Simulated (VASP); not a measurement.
Write the native input for VASP 6.6.1 that does the following.

```
Task                   : relaxation of cell and atoms
Functional             : PBE
Potentials or basis    : VASP PAW PBE potentials, release 64 (P, C)
Cutoff                 : 600 eV
k mesh                 : 6 × 6 × 6
Occupations            : gaussian, width 0.2 eV
Spin                   : no spin polarisation
Dipole correction      : no
Further INCAR settings : ALGO = Normal; EDIFF = 1e-07; IBRION = 2; EDIFFG = -0.08; NSW = 36; ISIF = 3
```

The structure of PC lies in POSCAR:

```
PC
1.0
    3.2117736300      0.0000000000      0.0000000000
    0.0000000000      3.2117736300      0.0000000000
    0.0000000000      0.0000000000      3.2117736300
P C
1 1
Direct
    0.0000000000      0.0000000000      0.0000000000
    0.5000000000      0.5000000000      0.5000000000
```

The input as run:

INCAR

```
PREC = Accurate
ENCUT = 600
EDIFF = 1E-7
ISMEAR = 0
SIGMA = 0.2
LREAL = False
LASPH = True
NELM = 120
ALGO = Normal
ISIF = 3
LWAVE = False
LCHARG = False
GGA = PE
IBRION = 2
NSW = 36
EDIFFG = -0.08
GGA_COMPAT = False
NELMIN = 4
```

KPOINTS

```
regular mesh
0
Gamma
  6 6 6
```

Potentials or basis: VASP PAW PBE potentials, release 64 (P, C).

The run is started by

```sh
$ cat potpaw_PBE.64/P/POTCAR potpaw_PBE.64/C/POTCAR > POTCAR
$ mpirun -np 1 vasp_std > vasp.out
```

It gave:

```
Relaxed volume                         : 9.62 Å³/atom
Relaxed cell                           : a = 2.680 Å, b = 2.680 Å, c = 2.680 Å, α = 90.00°, β = 90.00°, γ = 90.00°
Space group after relaxing (to 0.05 Å) : Pm-3m (No. 221)
Energy gained by relaxing              : 880.8 meV/atom
Ionic steps                            : 3
Pressure after relaxing                : -1.1 GPa
```

Caveat: the volume moved by over 15 % at a fixed basis, so the end points are rough.

It took 20 s on 1 thread of AMD EPYC 7R43 64-Core Processor (Zen 3) (shared host), peak memory 0.12 GiB.

Refining the calculation:

The output of the VASP run above holds a warning:

```
Your highest band is occupied at some k-points! Unless you are
performing a calculation for an insulator or semiconductor, without
unoccupied bands, you have included TOO FEW BANDS!! Please increase
the parameter NBANDS in file INCAR to ensure that the highest band
is unoccupied at all k-points. It is always recommended to include
a few unoccupied bands to accelerate the convergence of
molecular-dynamics runs (even for insulators or semiconductors),
since the presence of unoccupied bands improves wavefunction
prediction and helps to suppress 'band-crossings'.
```

With 8 bands the highest one wasn't always empty. A run without an empty band can't tell whether further states should be occupied, and if they should, its results are off.

The run was repeated with this line in the INCAR, and nothing else changed:

```
NBANDS = 14
```

The warning no longer appears.

|  | first run | second run |
| --- | --- | --- |
| relaxed volume per atom (Å³) | 9.62 | 9.62 |
| relaxed length of the first cell vector (Å) | 2.680 | 2.680 |

Here the values hardly move, which could only be known by checking.

Both runs used VASP 6.6.1, the later one in a build with local bug fixes. The second took 13 s on one core of an Intel Xeon 6975P-C, on a shared host.
